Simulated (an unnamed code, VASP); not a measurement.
**MgSc (Mg-Sc stack, (111) layers) in two plane-wave programs**

One calculation is typed for both programs; each brings its own data sets. How far apart do they land? Of the first pair: The structure shown is the end of the unnamed-code relaxation below.

Method: plane waves, with VASP 6.6.1 beside it; LDA, in the unnamed code.

### Step 1. The starting structure

The cell holds 2 atoms: 1 Mg and 1 Sc. Its edges and angles: a = 3.081 Å, b = 3.081 Å, c = 29.162 Å, α = 90.0°, β = 90.0°, γ = 120.0°. It derives from MgSc. Vacuum lies along c.

Structure file:

```cif
data_structure
_symmetry_space_group_name_H-M 'P 1'
_symmetry_Int_Tables_number 1
_cell_length_a 3.0815
_cell_length_b 3.0815
_cell_length_c 29.1618
_cell_angle_alpha 90.000
_cell_angle_beta 90.000
_cell_angle_gamma 120.000
_cell_volume 239.81
loop_
_atom_site_label
_atom_site_type_symbol
_atom_site_fract_x
_atom_site_fract_y
_atom_site_fract_z
_atom_site_occupancy
Mg1 Mg 0.00000 0.00000 0.19060 1
Sc2 Sc 0.33333 0.66667 0.27854 1
```

### Step 2. The unnamed code: relaxation, LDA

The unnamed code runs on its PAW soft_1 files.

This run makes the geometry at which the two programs are then compared.

input.yaml reads:

```yaml
crystal:
  lattice:
    - [3.0816637189, 0.0, 0.0]
    - [-1.5408318595, 2.6687990665, 0.0]
    - [0.0, 0.0, 29.1618382056]
  atoms:
    - { symbol: Mg, position: [0.0, 0.0, 0.1905689117] }
    - { symbol: Sc, position: [0.3333333333, 0.6666666667, 0.278568867] }
  periodic: [true, true, false]
kpoints:
  mp_grid: { grid: [12, 12, 1] }
hamiltonian:
  xc: lda
  pseudopotentials: { kind: paw, paw: { folder: soft_1 }, xc_functional: pbe }
scf:
  occupations: { method: methfessel_paxton, width: 0.2 }
output:
  forces: true
  stress: true
  eigenvalues: true
relax:
  adjacent_minimum: "off"
  f_tol: 0.001
  max_steps: 60
  cell: { stress_2d_tol: 0.002 }
```

Command:

```bash
$ dft run input.yaml --threads 4 --pin off --max-ram 12288MiB --backend cpu --events-out ev --progress --plain --runs-dir out
```

Some long numbers in the logs are rounded to 6 decimals here.

Log:

```text
Engine: dft, aarch64-unknown-linux-gnu
Pseudopotentials: kind: paw
Pseudopotential: Mg, paw, valence charge 10, recommended cutoff 420 eV (normal), soft_1/Mg.paw
Pseudopotential: Sc, paw, valence charge 11, recommended cutoff 420 eV (normal), soft_1/Sc.paw
Functional definition: SPW92
  exchange = slater_x
  correlation = pw_c
Crystal: 2 atoms, lattice volume = 239.837 Å³
Basis set: ecut = 420 eV, 4669 PW (Γ)
Bands: 15, of which v1, the nominal top of the filled ones, is band 11 counted from 1 (10 counted from 0)
Symmetry: 6 space group operations
Space group: P3m1 (ITA 156), of the structure as read, at distance tolerance 6.2e-5 Å
k-points: 19 of 144 (time reversal used)
Non-local potential: Mg, projectors of the file, l = 0: 3, l = 1: 2, l = 2: 1
Non-local potential: Sc, projectors of the file, l = 0: 3, l = 1: 2, l = 2: 3, l = 3: 1
PAW form: soft (Blöchl's): semilocal exchange-correlation on the pseudo side does not see the compensation charge
PAW frozen core: Mg, regenerated for the run's functional, and the local potential with it (the file was generated under x = pbe(κ = 0.804, μ = 0.219515), c = pbe(β = 0.066725))
PAW frozen core: Sc, regenerated for the run's functional, and the local potential with it (the file was generated under x = pbe(κ = 0.804, μ = 0.219515), c = pbe(β = 0.066725))
PAW one-centre angular grid: Mg, 110 points (default); XC on 64 Gauss nodes
PAW one-centre angular grid: Sc, 590 points (default); XC on 64 Gauss nodes
Initial density: superposition of atomic densities (neutral atoms: chi_scale 0, normalization atom)
Initial wavefunctions: pseudopotential atomic-orbital guess
Functional: x = slater, c = lda
SCF iter   1: F=—  HF=-3990.667781 eV  |F-HF|=—  |Δ(HF+E_count)|=         —  Δρ=2.28e-2  dr2=1.28e1  ethr=3.10e-3  ⟨swp⟩=12.3  Hψ=2296  notcnv=0
preconditioner: auto → LDOS  [metal: Δε(μ)=0.049 eV  Ē_g=3.491 eV  σ=0.200 eV  W_gap=0.20  n_scr=16 (ndim 8)  ℏωp=5.4 eV  f_vac=0.726  D(μ)=3.86/eV (n_scr^D=14)  β→1.0]
SCF iter   2: F=—  HF=-3989.597093 eV  |F-HF|=—  |Δ(HF+E_count)|=    1.07e0  S|Δr|=    0.00e0  Δρ=1.60e-2  dr2=2.94e0  ethr=3.10e-3  ⟨swp⟩=3.4  Hψ=746  notcnv=0
SCF iter   3: F=—  HF=-3989.332457 eV  |F-HF|=—  |Δ(HF+E_count)|=   2.65e-1  S|Δr|=    0.00e0  Δρ=3.20e-3  dr2=1.24e-1  ethr=3.10e-3  ⟨swp⟩=3.8  Hψ=744  notcnv=0
SCF iter   4: F=—  HF=-3989.323020 eV  |F-HF|=—  |Δ(HF+E_count)|=   9.44e-3  S|Δr|=    0.00e0  Δρ=1.63e-3  dr2=2.42e-2  ethr=5.92e-4  ⟨swp⟩=2.1  Hψ=435  notcnv=0
SCF iter   5: F=—  HF=-3989.320360 eV  |F-HF|=—  |Δ(HF+E_count)|=   2.66e-3  S|Δr|=    0.00e0  Δρ=5.24e-4  dr2=1.99e-3  ethr=1.15e-4  ⟨swp⟩=2.3  Hψ=408  notcnv=0
SCF iter   6: F=—  HF=-3989.320303 eV  |F-HF|=—  |Δ(HF+E_count)|=   5.71e-5  S|Δr|=    0.00e0  Δρ=3.60e-4  dr2=6.76e-4  ethr=9.50e-6  ⟨swp⟩=2.7  Hψ=435  notcnv=0
SCF iter   7: F=—  HF=-3989.320205 eV  |F-HF|=—  |Δ(HF+E_count)|=   9.87e-5  S|Δr|=    0.00e0  Δρ=1.08e-4  dr2=9.89e-5  ethr=3.22e-6  ⟨swp⟩=2.2  Hψ=385  notcnv=0
SCF iter   8: F=—  HF=-3989.320212 eV  |F-HF|=—  |Δ(HF+E_count)|=   7.89e-6  S|Δr|=    0.00e0  Δρ=3.77e-5  dr2=1.80e-5  ethr=4.71e-7  ⟨swp⟩=2.5  Hψ=378  notcnv=0
SCF iter   9: F=—  HF=-3989.320218 eV  |F-HF|=—  |Δ(HF+E_count)|=   5.13e-6  S|Δr|=    0.00e0  Δρ=1.54e-5  dr2=1.14e-6  ethr=8.55e-8  ⟨swp⟩=1.9  Hψ=332  notcnv=0
SCF iter  10: F=—  HF=-3989.320218 eV  |F-HF|=—  |Δ(HF+E_count)|=   4.79e-7  S|Δr|=    0.00e0  Δρ=4.27e-6  dr2=1.37e-7  ethr=5.44e-9  ⟨swp⟩=3.0  Hψ=475  notcnv=0
SCF iter  11: F=-3989.320218 eV  HF=-3989.320218 eV  |F-HF|=2.44e-8  |Δ(HF+E_count)|=   1.80e-7  S|Δr|=    0.00e0  Δρ=1.79e-6  dr2=1.75e-8  ethr=4.76e-10  ⟨swp⟩=10.2  Hψ=1596  notcnv=0
SCF 1 converged in 11 iterations: F = -3989.320218 eV  dr2 = 1.75e-8
  greatest PAW one-centre occupation: 1.000 electrons in one spin orbital (limit 2), on the Mg atom at site 0 (counted from 0), in its partial waves of l = 1
relax step   1: F+E_penalty+E_count = -3989.32021824 eV  Δ(F+E_penalty+E_count) = +0.000e0 eV  max|allowed force component| = 2.975e-3 eV/Å  Δτ_max = 0.0000 Å  P = -0.010 N/m  Ω = 239.837 Å³  fix = [c, alpha, beta]  reactions: c -0.000 N/m  (11 SCF iters, dr2 threshold 1.00e-7 eV, accepted)
[...]
relax step   2: F+E_penalty+E_count = -3989.32022074 eV  Δ(F+E_penalty+E_count) = -2.494e-6 eV  max|allowed force component| = 6.700e-4 eV/Å  Δτ_max = 0.0009 Å  P = -0.000 N/m  Ω = 239.810 Å³  energy of the carried Pulay correction = +2.465e-7 eV  fix = [c, alpha, beta]  reactions: c -0.000 N/m  (9 SCF iters, dr2 threshold 5.53e-10 eV, accepted)
[...]
relax step   3: F+E_penalty+E_count = -3989.32022059 eV  Δ(F+E_penalty+E_count) = +1.493e-7 eV  max|allowed force component| = 6.694e-4 eV/Å  Δτ_max = 0.0000 Å  P = -0.000 N/m  Ω = 239.810 Å³  fix = [c, alpha, beta]  reactions: c -0.000 N/m  stress off target by 7.69e-6 N/m on what of the cell is left free  SCF on the basis re-selected at this cell (its energy is not comparable with the rows above)  (10 SCF iters)
basis re-selected at this cell: Δ(F+E_penalty+E_count) = +1.493e-7 eV, ΔP = -0.000 N/m vs the last step (what re-selecting the basis moved, of the pressure what is left beyond the Pulay correction that the steps carried, after the strain that the cell walked since its last selection, with what the two solves' SCF thresholds leave and, on support functions, any second-order correction that the steps lacked; it is no m [...]
SCF converged after 10 iterations
Stability not checked: this state was not tested for a lower state beside it, because cold or Methfessel-Paxton smearing, or corrected tetrahedra, fill the levels in a way that the test cannot read (fill_not_monotonic; see scf.lower_state_search)
Free energy (F): -3989.320221 eV
Harris-Foulkes:  -3989.320221 eV  (|F-HF|=1.82e-11)
Internal energy: -3989.303430 eV  (E = F + TS)
E sigma→0 (E₀):  -3989.316023 eV
Entropy (-TS):   -0.016791 eV (-8.395 meV/atom)
Fermi energy:    -4.080777 eV
--- Per-component energies (eV) ---
  E_band       = -766.399758
  E_kinetic    = 276.879682
  E_local      = -30327.222584  (includes V_loc(G=0)·N_el)
  E_nonlocal   = 343.724757
  E_hartree    = 14648.102907
  E_xc         = -109.409578
  E_vxc        = -136.843457  (∫ρ·V_xc dr)
  E_paw        = -1225.379130  (= ΣΔE_a)
  E_vpaw       = -219.143880  (= ΣTr[D̂ρ^β])
  E_aug_tail   = -0.000106  (compensation charges beyond the density's cutoff)
  E_ewald      = 12403.545219
  E_core_change = 0.455402  (= ΣΔE_core)
  E_smearing   = -0.016791  (= −TS)
  E_closure    = -0.000000  (closes the sum)
  Σ components = -3989.320221   (vs F -3989.320221, Δ=0.00e0)
--- Forces (eV/Å), atoms counted from 1 ---
  atom   1  Mg     0.00000000     0.00000000    -0.00066298
  atom   2  Sc     0.00000000    -0.00000000     0.00067586
  max |Σ_I F_I| component: 1.29e-5 eV/Å
--- 2D stress c σ (N/m, compression-positive) ---
       -0.000008      -0.000000      -0.000000
       -0.000000      -0.000008      -0.000000
       -0.000000      -0.000000      -0.000000
  P = ½ c Tr σ = -0.0000 N/m
--- Band table (eV; the first three rows and the last of 19) ---
  k-point 0: bands = [... 7 lower, -31.8070, -9.7501, -7.3519, -4.4553, -3.9724, -2.5225, -2.5225, -1.0281]
  k-point 1: bands = [... 7 lower, -31.8154, -9.5990, -7.1780, -4.3880, -3.8850, -2.6755, -2.3885, -1.1859]
  k-point 2: bands = [... 7 lower, -31.8380, -9.1551, -6.6799, -4.2342, -3.6430, -3.0278, -2.0033, -1.3269]
  k-point 18: bands = [... 7 lower, -32.1448, -4.4088, -4.4012, -3.6841, -3.5701, -3.5104, -1.6193, -1.1469]
--- Relaxed structure (2 steps of the walk, 2 accepted, 1 SCFs on fresh bases) ---
  F+E_penalty+E_count = -3989.32022059 eV   max|allowed force component| = 6.694e-4 eV/Å   (the final SCF, on the basis selected at the relaxed cell)
  cell:  # Å, volume = 239.8102 Å³
    - [3.081492, 2.8865865547397356e-11, 0]
    - [-1.540746, 2.668650, 0]
    - [0, 0, 29.1618382056]
  atoms:
    - { symbol: Mg, position: [0, -2.7755575615628914e-17, 0.190598] }
    - { symbol: Sc, position: [0.333333, 0.666667, 0.278540] }
```

Wall time 8.3 s (4 threads of Arm Neoverse V1, shared host); peak memory 0.48 GiB.

### Step 3. VASP: single point, LDA, relaxed cell, pair 1

The same cell, functional (in two slightly different forms), mesh and smearing now go to VASP, with its own data sets.

Lines of VASP's logs that name or quote its potential files are left out.

INCAR reads:

```
SYSTEM = MgSc
PREC = Accurate
ENCUT = 520
EDIFF = 1E-06
NELM = 120
ISMEAR = 1
SIGMA = 0.2
LREAL = .FALSE.
ALGO = Normal
GGA = CA
NBANDS = 12
LASPH = .TRUE.
LORBIT = 11
LWAVE = .FALSE.
LCHARG = .FALSE.
ISIF = 2
LDIPOL = .TRUE.
IDIPOL = 3
DIPOL = 0.5 0.5 0.235
LVHAR = .TRUE.
GGA_COMPAT = .FALSE.
NELMDL = -8
KPAR = 2
```

POSCAR reads:

```
MgSc
1.0
    3.0814921465      0.0000000000      0.0000000000
   -1.5407460733      2.6686504804      0.0000000000
    0.0000000000      0.0000000000     29.1618382056
Mg Sc
1 1
Direct
    0.0000000000      0.0000000000      0.1905982411
    0.3333333333      0.6666666667      0.2785395376
```

KPOINTS reads:

```
Automatic mesh
0
Gamma
12 12 1
0 0 0
```

Potentials, in the order of the species: Mg and Sc_sv (LDA family, release 64).

Command:

```bash
$ mpirun -np 2 vasp_std
```

Log:

```text
[banner, memory and clock lines left out]
running    2 mpi-ranks, on    1 nodes
 distrk:  each k-point on    1 cores,    2 groups
 distr:  one band on    1 cores,    1 groups

 POSCAR found type information on POSCAR MgSc
 POSCAR found :  2 types and       2 ions
 LDA part: xc-table for (Slater(with rela. corr.)+CA(PZ))
 , standard interpolation
 POSCAR, INCAR and KPOINTS ok, starting setup
 FFT: planning ... GRIDC
 FFT: planning ... GRID_SOFT
 FFT: planning ... GRID
 WAVECAR not read
 entering main loop
       N       E                     dE             d eps       ncg     rms          rms(c)
DAV:   1     0.105164709320E+03    0.10516E+03   -0.56518E+03   656   0.715E+02
DAV:   2    -0.493828407776E+01   -0.11010E+03   -0.10720E+03   600   0.260E+02
DAV:   3    -0.811049997886E+01   -0.31722E+01   -0.30106E+01   740   0.524E+01
DAV:   4    -0.822507778199E+01   -0.11458E+00   -0.10823E+00   660   0.620E+00
DAV:   5    -0.822857961569E+01   -0.35018E-02   -0.34785E-02   744   0.144E+00
DAV:   6    -0.822866488981E+01   -0.85274E-04   -0.85173E-04   664   0.156E-01
DAV:   7    -0.822866620138E+01   -0.13116E-05   -0.13116E-05   712   0.239E-02
DAV:   8    -0.822866622868E+01   -0.27303E-07   -0.27300E-07   556   0.259E-03    0.557E+00
DAV:   9    -0.746936933683E+01    0.75930E+00   -0.34576E+00   756   0.171E+01    0.183E+00
DAV:  10    -0.771328777246E+01   -0.24392E+00   -0.54222E+00   692   0.939E+00    0.213E+00
DAV:  11    -0.727342896645E+01    0.43986E+00   -0.21716E+00   772   0.799E+00    0.546E-01
DAV:  12    -0.726627480215E+01    0.71542E-02   -0.12473E-01   680   0.131E+00    0.347E-01
DAV:  13    -0.726115243934E+01    0.51224E-02   -0.90273E-03   620   0.915E-01    0.105E-01
DAV:  14    -0.726086724175E+01    0.28520E-03   -0.20501E-03   752   0.232E-01    0.376E-02
[...]
DAV:  19    -0.726172472765E+01   -0.97849E-04   -0.11682E-05   652   0.192E-02    0.246E-03
DAV:  20    -0.726178538710E+01   -0.60659E-04   -0.84506E-06   516   0.112E-02    0.134E-03
DAV:  21    -0.726179963057E+01   -0.14243E-04   -0.44030E-06   544   0.595E-03    0.143E-03
DAV:  22    -0.726181351594E+01   -0.13885E-04   -0.22243E-06   432   0.412E-03    0.426E-04
DAV:  23    -0.726181736811E+01   -0.38522E-05   -0.11090E-07   376   0.193E-03    0.265E-04
DAV:  24    -0.726182091574E+01   -0.35476E-05   -0.15167E-07   352   0.137E-03    0.172E-04
DAV:  25    -0.726182259728E+01   -0.16815E-05   -0.57218E-08   324   0.138E-03    0.254E-04
DAV:  26    -0.726182352765E+01   -0.93037E-06   -0.44489E-08   328   0.100E-03
   1 F= -.72618235E+01 E0= -.72561914E+01  d E =-.168965E-01
```

Parts of OUTCAR (step 3):

```text
ion  position               nearest neighbor table
   1  0.000  0.000  0.191-   2 3.12   2 3.12   2 3.12
   2  0.333  0.667  0.279-   1 3.12   1 3.12   1 3.12

  LATTYP: Found a hexagonal cell.
 ALAT       =     3.0814921465
 C/A-ratio  =     9.4635445489

 Subroutine GETGRP returns: Found  6 space group operations
 (whereof  6 operations were pure point group operations)

The static configuration has the point symmetry C_3v.

 Found     19 irreducible k-points:

   k-points           NKPTS =     19   k-points in BZ     NKDIM =     19   number of bands    NBANDS=     12

   dimension x,y,z NGX =    24 NGY =   24 NGZ =  224
   dimension x,y,z NGXF=    48 NGYF=   48 NGZF=  448

   ENCUT  =  520.0 eV  38.22 Ry    6.18 a.u.   5.73  5.73 54.22*2*pi/ulx,y,z

   NELECT =      13.0000    total number of electrons

 k-points in reciprocal lattice and weights: Automatic mesh
   0.00000000  0.00000000  0.00000000       0.007
   0.08333333  0.00000000  0.00000000       0.042
   0.16666667 -0.00000000  0.00000000       0.042
   0.25000000  0.00000000  0.00000000       0.042
   0.33333333 -0.00000000  0.00000000       0.042
   0.41666667  0.00000000  0.00000000       0.042
   0.50000000  0.00000000  0.00000000       0.021
   0.08333333  0.08333333  0.00000000       0.042
   0.16666667  0.08333333  0.00000000       0.083
[...]
0.33333333  0.25000000  0.00000000       0.083
   0.33333333  0.33333333  0.00000000       0.014

 dipolmoment           0.000000      0.000000     -0.006533 electrons x Angstroem

 average (electrostatic) potential at core
       1 -44.2445       2 -53.5036

 E-fermi :  -2.6117

 k-point     1 :       0.0000    0.0000    0.0000
  band No.  band energies     occupation
    ...
      3     -30.2996      2.00000
      4     -30.2996      2.00000
      5      -8.2801      2.00000
      6      -5.8818      2.00000
      7      -2.9841      2.02431
      8      -2.5048      0.22324
      9      -1.0515     -0.00000
     10      -1.0515     -0.00000
     11       0.4403     -0.00000
     12       0.4404     -0.00000

 k-point     2 :       0.0833    0.0000    0.0000
  band No.  band energies     occupation
    ...
      3     -30.3368      2.00000
      4     -30.3080      2.00000
      5      -8.1290      2.00000
      6      -5.7074      2.00000
      7      -2.9169      2.05296
      8      -2.4175     -0.04372
      9      -1.2040     -0.00000
     10      -0.9170     -0.00000
     11       0.2845     -0.00000
     12       0.3978     -0.00000

 k-point     3 :       0.1667   -0.0000    0.0000
  band No.  band energies     occupation
    ...
      3     -30.4374      2.00000
      4     -30.3307      2.00000
      5      -7.6854      2.00000
      6      -5.2081      2.00000
      7      -2.7635      1.95768
      8      -2.1755     -0.00854
      9      -1.5554     -0.00000
     10      -0.5304     -0.00000
     11       0.1442     -0.00000
     12       0.2841     -0.00000

  Total       -0.0542213     -0.0542213     -0.0518133      0.0000000      0.0000000      0.0000000
  in kB       -0.3622534     -0.3622534     -0.3461655      0.0000000      0.0000000      0.0000000
  external PRESSURE =      -0.3568908 kB  Pullay stress =       0.0000000 kB

  energy-cutoff  :      520.00
  volume of cell :      239.81
      direct lattice vectors                 reciprocal lattice vectors
     3.081492147  0.000000000  0.000000000     0.324518108  0.187360617  0.000000000
    -1.540746073  2.668650480  0.000000000     0.000000000  0.374721234  0.000000000
     0.000000000  0.000000000 29.161838206     0.000000000  0.000000000  0.034291391

 POSITION                                       TOTAL-FORCE (eV/Angst)
 -----------------------------------------------------------------------------------
      0.00000      0.00000      5.55820        -0.000000     -0.000000      0.017058
     -0.00000      1.77910      8.12272         0.000000      0.000000     -0.017058
 -----------------------------------------------------------------------------------
    total drift:                                0.000000     -0.000000     -0.000487

  FREE ENERGIE OF THE ION-ELECTRON SYSTEM (eV)
  ---------------------------------------------------
  free  energy   TOTEN  =        -7.2618235277 eV

  energy  without entropy=       -7.2449270723  energy(sigma->0) =       -7.25619138

 vacuum level on the upper side and lower side of the slab         1.407         1.552

 total charge
# of ion       s       p       d       tot
------------------------------------------
    1        0.237   0.133   0.010   0.380
    2        2.303   6.077   1.098   9.478
--------------------------------------------------
tot          2.540   6.210   1.109   9.859

[... 3 further parts left out ...]
```

This run has no spin polarisation. Its electron count is odd, so without a moment it is a metal by construction.

### Step 4. Comparison

Known differences besides the potentials themselves: the two LDA forms differ slightly; the unnamed code cuts the interaction across the vacuum, VASP repeats the sheet with a dipole correction (LDIPOL); the data sets hold 21 valence electrons in the unnamed code (on its PAW soft_1 files) and 13 in VASP; the cutoff is 420 eV in the unnamed code and 520 eV in VASP; VASP's log shows a relativistic correction to its local exchange, the unnamed code's none. Total energies have different zeros and are not compared.

The largest component of a force difference here is 18 meV/Å. Where the cell holds vacuum, a pressure given here is an average over it and none of the material.

### Step 5. The unnamed code: relaxation, LDA

The two programs are compared at the cell with which this relaxation starts, whose forces are those of its first step.

The structure compared here is the start of the unnamed-code relaxation; VASP solves that cell, so the two are compared at the walk's first step.

input.yaml, the sections that differ from step 2:

```yaml
crystal:
  lattice:
    - [3.28344, 0.0, 0.0]
    - [-1.64172, 2.84354, 0.0]
    - [0.0, 0.0, 13.68092]
  atoms:
    - { symbol: Mg, position: [0.0, 0.0, 0.40201978] }
    - { symbol: Sc, position: [0.33333333, 0.66666667, 0.59798022] }
  periodic: [true, true, false]
scf:
  occupations: { method: gaussian, width: 0.1 }
relax:
  adjacent_minimum: "off"
  f_tol: 0.005
  max_steps: 80
  cell: { stress_2d_tol: 0.02 }
# kpoints, hamiltonian, output: as in step 2
```

Command:

```bash
$ dft run input.yaml --threads 4 --pin off --max-ram 12288MiB --backend cpu --events-out ev --progress --plain --runs-dir out
```

Log:

```text
[...]
k-point 18: bands = [... 7 lower, -32.1485, -4.4107, -4.4043, -3.6867, -3.5733, -3.5138, -1.6248, -1.1519]
--- Relaxed structure (5 steps of the walk, 5 accepted, 1 SCFs on fresh bases) ---
[...]
cell:  # Å, volume = 239.8369 Å³
    - [3.081664, 0, 0]
    - [-1.540832, 2.668799, 0]
    - [0, 0, 29.161838]
  atoms:
    - { symbol: Mg, position: [-1.8503717008154228e-17, 4.6259292623783144e-17, 0.190569] }
    - { symbol: Sc, position: [0.333333, 0.666667, 0.278569] }
[key lines of the parts left out:]
SCF converged after 9 iterations
Free energy (F): -3989.327410 eV
Fermi energy:    -4.084933 eV
P = ½ c Tr σ = -0.0078 N/m
```

Wall time 16 s (4 threads of Arm Neoverse V1, shared host); peak memory 0.51 GiB.

[end of part 1 of 2]

[Lines on the potential files, build, host, timing and source positions are cut from VASP's logs without a mark.]

[Logs are printed without paths, hosts, clocks, repeated set-up lines and the standing remarks that a program may print on its own settings, such as how far it seeks lower states.]

[Hosts, paths, dates, database ids (printed as entryN), source tags and the programs' standing remarks are cut or masked in the printed files.]
